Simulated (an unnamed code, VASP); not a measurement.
**MgO: VASP beside the unnamed code**

```
Mg O
1.0
     2.07959    2.07959    0.00000
    -2.07959    2.07959    0.00000
     0.00000    2.07959    2.07959
Mg O
1 1
Direct
  0.00000 0.00000 0.00000
  0.50000 0.50000 0.00000
```

Alike in both runs: functional LDA; k mesh 14 × 14 × 14; occupations fermi-dirac, width 0.05 eV; no spin polarisation.

The unnamed code relaxed the structure, and its values are those at the end. VASP's run is a single point on that final structure, the one shown.

```csv
,VASP,unnamed code
version,VASP 6.6.1,unnamed code
potentials or method,"VASP PAW LDA potentials, release 64 (Mg_sv, O)","PAW with the unnamed code's default frozen-core files, scalar-relativistic"
plane-wave cutoff (eV),600,420
valence electrons in the cell,16,16
```

```tsv
	VASP	unnamed code	unnamed code less VASP
gap on the k mesh at the Fermi level (eV)	5.06	5.03	-0.023
```

LDA's correlation is that of Perdew and Zunger in VASP and of Perdew and Wang (1992) in the unnamed code.

Noted on VASP's run: the cutoff is short for stress, so the pressure is rough.

A second look at the settings:

A setting needs another look in the VASP run above. ENCUT = 600 eV leaves little margin over the default cutoff (ENMAX) of the Mg_sv potential. An incomplete basis shows most in the stress, where it acts as a false pressure (Pulay stress), and so also in a relaxed cell. The usual choice for stresses is about 1.3 times the largest ENMAX.

The run was repeated with this line in the INCAR, and nothing else changed:

```
ENCUT = 650
```

|  | first run | second run |
| --- | --- | --- |
| pressure (GPa) | 0.39 | 0.00 |
| gap on the k mesh (eV) | 5.06 | 5.06 |

With the change the pressure falls by 0.39 GPa. As far as this setting goes, the second run's values are the better ones. The other settings and the input cell are as before, and weren't tested.

Both runs used VASP 6.6.1, the later one in a build with local bug fixes that don't change this comparison.

The programs were launched with these commands:

- VASP: `mpirun -np 1 vasp_std > vasp.out`
- unnamed code: `dft run input.yaml --threads 1 --pin off --max-ram 3072MiB --backend cpu --events-out ev --progress --plain --runs-dir out`
